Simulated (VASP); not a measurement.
**Ti(0001) over its thickness**

Aim: follow surface energy, work function and relaxation of Ti(0001) with the number of layers.

Calculated with VASP 6.6.1; PBE; plane waves and PAW (Ti).

## Step 1: The structure

It takes space group P6_3/mmc (No. 194, hexagonal). Conventional cell: a = 2.950 Å, b = 2.950 Å, c = 4.685 Å, α = 90.00°, β = 90.00°, γ = 120.00°. Nearest to Ti lie 12 Ti at 2.90 to 2.95 Å.

As a file:

```cif
data_structure
_symmetry_space_group_name_H-M 'P 1'
_symmetry_Int_Tables_number 1
_cell_length_a 2.9500
_cell_length_b 2.9500
_cell_length_c 4.6846
_cell_angle_alpha 90.000
_cell_angle_beta 90.000
_cell_angle_gamma 120.000
_cell_volume 35.31
loop_
_atom_site_label
_atom_site_type_symbol
_atom_site_fract_x
_atom_site_fract_y
_atom_site_fract_z
_atom_site_occupancy
Ti1 Ti 0.00000 0.00000 0.00000 1
Ti2 Ti 0.33333 0.66667 0.50000 1
```

## Step 2: The bulk reference, job relaxation, k-mesh 15×15×8

The bulk crystal is relaxed first, so that the slabs are cut at this functional's lattice.

Input file INCAR:

```
SYSTEM = Ti
PREC = Accurate
ENCUT = 420
EDIFF = 1E-06
NELM = 120
ISMEAR = 1
SIGMA = 0.15
LREAL = .FALSE.
ALGO = Normal
GGA = PE
NBANDS = 10
LASPH = .TRUE.
LORBIT = 11
LWAVE = .FALSE.
LCHARG = .FALSE.
KPAR = 4
IBRION = 2
NSW = 30
ISIF = 3
EDIFFG = -0.01
POTIM = 0.4
```

Input file POSCAR:

```
Ti
1.0
    2.9500000000      0.0000000000      0.0000000000
   -1.4750000000      2.5547749412      0.0000000000
    0.0000000000      0.0000000000      4.6846000000
Ti
2
Direct
    0.0000000000      0.0000000000      0.0000000000
    0.3333333333      0.6666666667      0.5000000000
```

Input file KPOINTS:

```
Automatic mesh
0
Gamma
15 15 8
0 0 0
```

PAW data sets: Ti (PBE family, release 64).

Run with:

```sh
> mpirun -np 4 vasp_std
```

The log of the run:

```text
[banner, memory and clock lines left out]
running    4 mpi-ranks, on    1 nodes
 distrk:  each k-point on    1 cores,    4 groups
 distr:  one band on    1 cores,    1 groups

 POSCAR found type information on POSCAR Ti
 POSCAR found :  1 types and       2 ions
 LDA part: xc-table for (Slater+PW92), standard interpolation
 POSCAR, INCAR and KPOINTS ok, starting setup
 FFT: planning ... GRIDC
 FFT: planning ... GRID_SOFT
 FFT: planning ... GRID
 WAVECAR not read
 entering main loop
       N       E                     dE             d eps       ncg     rms          rms(c)
DAV:   1     0.907609049413E+01    0.90761E+01   -0.28080E+03  2708   0.590E+02
DAV:   2    -0.167486505470E+02   -0.25825E+02   -0.24844E+02  2716   0.102E+02
DAV:   3    -0.177481985340E+02   -0.99955E+00   -0.96349E+00  3846   0.224E+01
DAV:   4    -0.177587278225E+02   -0.10529E-01   -0.10464E-01  3470   0.200E+00
DAV:   5    -0.177587622209E+02   -0.34398E-04   -0.34391E-04  3188   0.916E-02    0.151E+01
DAV:   6    -0.157678069236E+02    0.19910E+01   -0.46833E+00  2722   0.194E+01    0.399E+00
DAV:   7    -0.155286950557E+02    0.23911E+00   -0.10887E+00  3054   0.867E+00    0.694E-01
DAV:   8    -0.155146285856E+02    0.14066E-01   -0.21181E-02  2792   0.137E+00    0.234E-01
DAV:   9    -0.155125786985E+02    0.20499E-02   -0.52976E-03  3112   0.453E-01    0.505E-02
DAV:  10    -0.155125096750E+02    0.69023E-04   -0.15963E-04  3098   0.113E-01    0.105E-02
DAV:  11    -0.155125038316E+02    0.58434E-05   -0.78124E-06  3462   0.228E-02    0.284E-03
DAV:  12    -0.155125025268E+02    0.13048E-05   -0.40977E-07  1400   0.510E-03    0.679E-04
DAV:  13    -0.155125024541E+02    0.72724E-07   -0.82154E-08  1376   0.145E-03
   1 F= -.15512502E+02 E0= -.15513573E+02  d E =-.155125E+02
 curvature:   0.00 expect dE= 0.000E+00 dE for cont linesearch  0.000E+00
 trial: gam= 0.00000 g(F)=  0.353E-49 g(S)=  0.324E-01 ort = 0.000E+00 (trialstep = 0.100E+01)
 search vector abs. value=  0.324E-01
 bond charge predicted
       N       E                     dE             d eps       ncg     rms          rms(c)
DAV:   1    -0.155324453380E+02   -0.19943E-01   -0.80949E-01  2700   0.913E+00    0.136E+00
DAV:   2    -0.155235795135E+02    0.88658E-02   -0.19952E-02  2700   0.119E+00    0.522E-01
DAV:   3    -0.155221874291E+02    0.13921E-02   -0.38552E-03  2924   0.431E-01    0.107E-01
DAV:   4    -0.155221224733E+02    0.64956E-04   -0.52034E-04  2704   0.203E-01    0.104E-02
DAV:   5    -0.155220924178E+02    0.30056E-04   -0.31657E-05  2838   0.517E-02    0.507E-03
DAV:   6    -0.155220870499E+02    0.53679E-05   -0.14272E-06  1832   0.781E-03    0.210E-04
DAV:   7    -0.155220871864E+02   -0.13657E-06   -0.11024E-07  1354   0.330E-03
   2 F= -.15522087E+02 E0= -.15523014E+02  d E =-.958473E-02
[...]
3 F= -.15524149E+02 E0= -.15525112E+02  d E =-.116468E-01
[...]
4 F= -.15524146E+02 E0= -.15525110E+02  d E =-.116433E-01
[...]
5 F= -.15524182E+02 E0= -.15525151E+02  d E =-.361968E-04
 trial-energy change:   -0.000036  1 .order   -0.000037   -0.000044   -0.000029
 step:   2.6452(harm=  2.6452)  dis= 0.00000  next Energy=   -15.524208 (dE=-0.626E-04)
 bond charge predicted
       N       E                     dE             d eps       ncg     rms          rms(c)
DAV:   1    -0.155242173368E+02   -0.34548E-04   -0.24604E-03  2700   0.303E-01    0.197E-02
DAV:   2    -0.155242090379E+02    0.82988E-05   -0.15149E-05  3866   0.298E-02    0.103E-02
DAV:   3    -0.155242061155E+02    0.29224E-05   -0.70770E-06  3168   0.109E-02    0.787E-04
DAV:   4    -0.155242060846E+02    0.30944E-07   -0.13737E-07  1350   0.381E-03
   6 F= -.15524206E+02 E0= -.15525186E+02  d E =-.603013E-04
 curvature:  -1.29 expect dE=-0.106E-04 dE for cont linesearch -0.636E-07
 trial: gam= 0.01570 g(F)=  0.351E-50 g(S)=  0.815E-05 ort =-0.151E-05 (trialstep = 0.128E+01)
 search vector abs. value=  0.812E-05
 reached required accuracy - stopping structural energy minimisation
```

Run time: 27 s. Hardware: 4 MPI ranks of Intel Xeon Platinum 8259CL at 2.50GHz (Skylake/Cascade Lake), shared host; peak memory 0.62 GiB.

Lines that name or quote the potential files are left out of all logs, and their timing lines are given in words.

Parts of OUTCAR (step 2):

```text
ion  position               nearest neighbor table
   1  0.000  0.000  0.000-   2 2.90   2 2.90   2 2.90   2 2.90   2 2.90   2 2.90
   2  0.333  0.667  0.500-   1 2.90   1 2.90   1 2.90   1 2.90   1 2.90   1 2.90

  LATTYP: Found a hexagonal cell.
 ALAT       =     2.9500000000
 C/A-ratio  =     1.5880000000

 Subroutine GETGRP returns: Found 24 space group operations
 (whereof 12 operations were pure point group operations)

The static configuration has the point symmetry D_3h.
 The point group associated with its full space group is D_6h.

 Found    135 irreducible k-points:

   k-points           NKPTS =    135   k-points in BZ     NKDIM =    135   number of bands    NBANDS=     10

   dimension x,y,z NGX =    20 NGY =   20 NGZ =   32
   dimension x,y,z NGXF=    40 NGYF=   40 NGZF=   64

   ENCUT  =  420.0 eV  30.87 Ry    5.56 a.u.   4.93  4.93  7.83*2*pi/ulx,y,z

   NELECT =       8.0000    total number of electrons

 k-points in reciprocal lattice and weights: Automatic mesh
   0.00000000  0.00000000  0.00000000       0.001
   0.06666667  0.00000000  0.00000000       0.003
   0.13333333  0.00000000  0.00000000       0.003
   0.20000000  0.00000000  0.00000000       0.003
   0.26666667  0.00000000  0.00000000       0.003
   0.33333333  0.00000000  0.00000000       0.003
   0.40000000  0.00000000  0.00000000       0.003
   0.46666667  0.00000000  0.00000000       0.003
   0.06666667  0.06666667  0.00000000       0.003
[...]
0.33333333  0.26666667  0.50000000       0.007
   0.33333333  0.33333333  0.50000000       0.001

 average (electrostatic) potential at core
       1 -26.5282       2 -26.5282

 E-fermi :   3.1490

 k-point     1 :       0.0000    0.0000    0.0000
  band No.  band energies     occupation
      1      -3.0024      2.00000
      2       0.4570      2.00000
      3       3.8954     -0.00000
      4       3.8954     -0.00000
      5       3.9428     -0.00000
      6       4.0100     -0.00000
      7       4.3989     -0.00000
    ...

 k-point     2 :       0.0667    0.0000    0.0000
  band No.  band energies     occupation
      1      -2.8769      2.00000
      2       0.5558      2.00000
      3       3.6551     -0.00002
      4       3.6965     -0.00000
      5       3.9846     -0.00000
      6       4.1988     -0.00000
      7       4.3395     -0.00000
    ...

 k-point     3 :       0.1333    0.0000    0.0000
  band No.  band energies     occupation
      1      -2.5100      2.00000
      2       0.8263      2.00000
      3       3.1669      0.80061
      4       3.3003     -0.05195
      5       4.1491     -0.00000
      6       4.2450     -0.00000
      7       4.4757     -0.00000
      8       4.4850     -0.00000
    ...

  Total       -0.0124044     -0.0124044     -0.0107169      0.0000000     -0.0000000      0.0000000
  in kB       -0.5801198     -0.5801198     -0.5011981      0.0000000     -0.0000000      0.0000000
  external PRESSURE =      -0.5538126 kB  Pullay stress =       0.0000000 kB

  energy-cutoff  :      420.00
  volume of cell :       34.26
      direct lattice vectors                 reciprocal lattice vectors
     2.924731605  0.000000000  0.000000000     0.341911715  0.197402821 -0.000000000
    -1.462365803  2.532891869  0.000000000     0.000000000  0.394805642  0.000000000
     0.000000000  0.000000000  4.624512302    -0.000000000 -0.000000000  0.216239018

 POSITION                                       TOTAL-FORCE (eV/Angst)
 -----------------------------------------------------------------------------------
      0.00000      0.00000      0.00000        -0.000000     -0.000000      0.000000
     -0.00000      1.68859      2.31226         0.000000      0.000000     -0.000000
 -----------------------------------------------------------------------------------
    total drift:                                0.000000     -0.000000     -0.000000

  FREE ENERGIE OF THE ION-ELECTRON SYSTEM (eV)
  ---------------------------------------------------
  free  energy   TOTEN  =       -15.5242060846 eV

  energy  without entropy=      -15.5271471798  energy(sigma->0) =      -15.52518645

 reached required accuracy - stopping structural energy minimisation

 total charge
# of ion       s       p       d       tot
------------------------------------------
    1        0.552   0.598   2.380   3.530
    2        0.552   0.598   2.380   3.530
--------------------------------------------------
tot          1.105   1.195   4.760   7.060

[... 3 further parts left out ...]
```

The data set Ti keeps the semicore shell frozen, which is cheaper and a little less accurate. The run keeps the 24 symmetry operations of its start, so it cannot find a distortion of lower symmetry.

The steps of the relaxation:

| step | energy less that of the first step (eV) | largest force (eV/Å) | pressure (GPa) | volume (Å³) |
| --- | --- | --- | --- | --- |
| 1 | 0.0000 | 0.0000 | -3.39 | 35.31 |
| 2 | -0.0096 | 0.0000 | 1.55 | 33.80 |
| 3 | -0.0116 | 0.0000 | 0.03 | 34.24 |
| 4 | -0.0116 | 0.0000 | -0.06 | 34.26 |
| 5 | -0.0117 | 0.0000 | -0.05 | 34.26 |
| 6 | -0.0117 | 0.0000 | -0.06 | 34.26 |

| conventional cell, symmetrised | before | after | change |
| --- | --- | --- | --- |
| a (Å) | 2.950 | 2.925 | -0.9 % |
| b (Å) | 2.950 | 2.925 | -0.9 % |
| c (Å) | 4.685 | 4.625 | -1.3 % |
| volume (Å³/atom) | 17.65 | 17.13 | -3.0 % |

Final coordinates:

```xyz
2
Lattice="2.9247 0.0000 0.0000 -1.4624 2.5329 0.0000 0.0000 0.0000 4.6245" Properties=species:S:1:pos:R:3 pbc="T T T"
Ti    0.0000    0.0000    0.0000
Ti    0.0000    1.6886    2.3123
```

Numbers from this step:

| Property | Result |
| --- | --- |
| electronic cycles | 35 |
| electrons | 8 |
| free energy (TOTEN) | -15.52 eV |
| energy at zero smearing | -15.53 eV |
| Fermi energy | 3.149 eV |
| labelled metallic, from the levels on this mesh | yes |

The run ended after 6 ionic steps, 0.012 eV below its first step, once forces and stress met EDIFFG = -0.01.

Energy at zero smearing: -15.52519 eV.

## Step 3: The bulk reference, job self-consistent run, k-mesh 18×18×10

Input file INCAR:

```
SYSTEM = Ti
PREC = Normal
ENCUT = 320
EDIFF = 1E-06
NELM = 120
ISMEAR = 1
SIGMA = 0.15
LREAL = .FALSE.
ALGO = Fast
GGA = PE
NBANDS = 10
LASPH = .TRUE.
LORBIT = 11
LWAVE = .FALSE.
LCHARG = .FALSE.
KPAR = 4
```

Input file POSCAR:

```
Ti
1.0
    2.9247316052      0.0000000000      0.0000000000
   -1.4623658026      2.5328918694      0.0000000000
    0.0000000000      0.0000000000      4.6245123023
Ti
2
Direct
    0.0000000000      0.0000000000      0.0000000000
    0.3333333333      0.6666666667      0.5000000000
```

Input file KPOINTS:

```
Automatic mesh
0
Gamma
18 18 10
0 0 0
```

Run with:

```sh
> mpirun -np 4 vasp_std
```

The log of the run:

```text
[... set-up lines as in an earlier step ...]
 entering main loop
       N       E                     dE             d eps       ncg     rms          rms(c)
DAV:   1     0.664286203342E+01    0.66429E+01   -0.24459E+03  4448   0.481E+02
DAV:   2    -0.167881505410E+02   -0.23431E+02   -0.22391E+02  4476   0.959E+01
DAV:   3    -0.176607742713E+02   -0.87262E+00   -0.85132E+00  6160   0.205E+01
DAV:   4    -0.176694434124E+02   -0.86691E-02   -0.86556E-02  5682   0.182E+00
[...]
RMM:  13    -0.155245809985E+02   -0.94201E-05   -0.73619E-05  5276   0.541E-02    0.869E-03
RMM:  14    -0.155245807877E+02    0.21084E-06   -0.17266E-05  5043   0.214E-02    0.709E-04
RMM:  15    -0.155245813489E+02   -0.56121E-06   -0.22475E-06  3821   0.111E-02
   1 F= -.15524581E+02 E0= -.15525669E+02  d E =0.326327E-02
```

Wall time 8.4 s (4 MPI ranks); peak memory 0.53 GiB.

OUTCAR, selected parts (step 3):

```text
  Total       -0.0195678     -0.0195678     -0.0071076      0.0000000      0.0000000     -0.0000000
  in kB       -0.9151336     -0.9151336     -0.3324015      0.0000000      0.0000000     -0.0000000
  external PRESSURE =      -0.7208896 kB  Pullay stress =       0.0000000 kB

 POSITION                                       TOTAL-FORCE (eV/Angst)
 -----------------------------------------------------------------------------------
      0.00000      0.00000      0.00000        -0.000000      0.000000      0.000000
     -0.00000      1.68859      2.31226         0.000000      0.000000      0.000000
 -----------------------------------------------------------------------------------
    total drift:                               -0.000000      0.000000     -0.000000

  FREE ENERGIE OF THE ION-ELECTRON SYSTEM (eV)
  ---------------------------------------------------
  free  energy   TOTEN  =       -15.5245813489 eV

  energy  without entropy=      -15.5278446227  energy(sigma->0) =      -15.52566911

[... 3 further parts left out ...]
[key lines of the parts left out:]
E-fermi :   3.1514
```

This step gave:

| Property | Result |
| --- | --- |
| electronic cycles | 15 |
| Fermi energy | 3.151 eV |

Energy at zero smearing: -15.52567 eV.

The run ends at a pressure of -0.07 GPa.

[end of part 1 of 8]

[Lines on the potential files, build, host, timing and source positions are cut from VASP's logs without a mark.]

[Logs are printed without paths, hosts, clocks, repeated set-up lines and the standing remarks that a program may print on its own settings, such as how far it seeks lower states.]

[Hosts, paths, dates, database ids (printed as entryN), source tags and the programs' standing remarks are cut or masked in the printed files.]

[Runs that stopped without an error message from VASP are left out.]

[In band tables of VASP the shares of atoms and orbitals are scaled to a sum of 1 inside the atoms' spheres.]
